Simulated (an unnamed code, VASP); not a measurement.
MgO: VASP and the unnamed code over several settings

```
Mg O
1.0
     3.26308    0.00000    0.00000
    -1.63154    2.82591    0.00000
     0.00000    0.00000    4.91554
Mg O
2 2
Direct
  0.66667 0.33333 0.50216
  0.33333 0.66667 0.00216
  0.66667 0.33333 0.90244
  0.33333 0.66667 0.40244
```

Single points on this cell with VASP 6.6.1 and the unnamed code. Each row is one pair of runs. Alike in all rows: spin: off; k mesh: 9 × 9 × 6; smearing: fermi-dirac, width 0.05 eV.

| level | VASP's potentials, cutoff | unnamed code's potentials, cutoff | gap on the k mesh at the Fermi level (eV), VASP | gap on the k mesh at the Fermi level (eV), the unnamed code | least direct gap on the mesh (eV), VASP | least direct gap on the mesh (eV), the unnamed code |
| --- | --- | --- | --- | --- | --- | --- |
| LDA | VASP PAW LDA potentials, release 64 (Mg, O), 520 eV | unnamed-code PAW, 420 eV | 3.59 | 3.59 | 3.59 | 3.59 |
| r2SCAN | VASP PAW PBE potentials, release 64 (Mg, O), 520 eV | unnamed-code PAW, 500 eV | 4.37 | 4.38 | 4.37 | 4.38 |
| LDA | VASP PAW LDA potentials, release 64 (Mg_sv, O), 600 eV | unnamed-code PAW, 420 eV | 3.60 | 3.59 | 3.60 | 3.59 |

Gap on the k mesh at the fermi level (eV): the two programs differ by at most 0.015; least direct gap on the mesh (eV): the two programs differ by at most 0.015.

VASP's potentials hold 16 valence electrons a cell and the unnamed code's 32 in some rows, so a difference there can come from the potentials and not from the codes.

Noted on VASP's runs: the cutoff is short for stress, so the pressure is rough. Noted on the unnamed code's runs: odd divisions of the mesh miss points on the zone boundary, where band edges often lie, so the gap on the mesh can be too wide.

Follow-up:

A setting needs another look in one of the VASP runs behind these results (MgO, LDA, 9×9×6 mesh, Mg_sv). ENCUT = 600 eV leaves little margin over the default cutoff (ENMAX) of the Mg_sv potential. An incomplete basis shows most in the stress, where it acts as a false pressure (Pulay stress), and so also in a relaxed cell. The usual choice for stresses is about 1.3 times the largest ENMAX.

So the calculation was run again with this line in the INCAR, and nothing else changed:

```
ENCUT = 650
```

|  | first run | second run |
| --- | --- | --- |
| pressure (GPa) | 1.12 | 0.79 |
| gap on the k mesh (eV) | 3.60 | 3.60 |

With the change the pressure falls by 0.33 GPa. As far as this setting goes, the second run's values are the better ones. The other settings and the input cell are as before, and weren't tested.

Both runs used VASP 6.6.1, the later one in a build with local bug fixes that don't change this comparison.

Command lines:

- VASP: `mpirun -np 1 vasp_std > vasp.out`
- unnamed code (one of its runs): `dft run input.yaml --threads 1 --pin off --max-ram 3584MiB --backend cpu --events-out ev --progress --plain --runs-dir out`
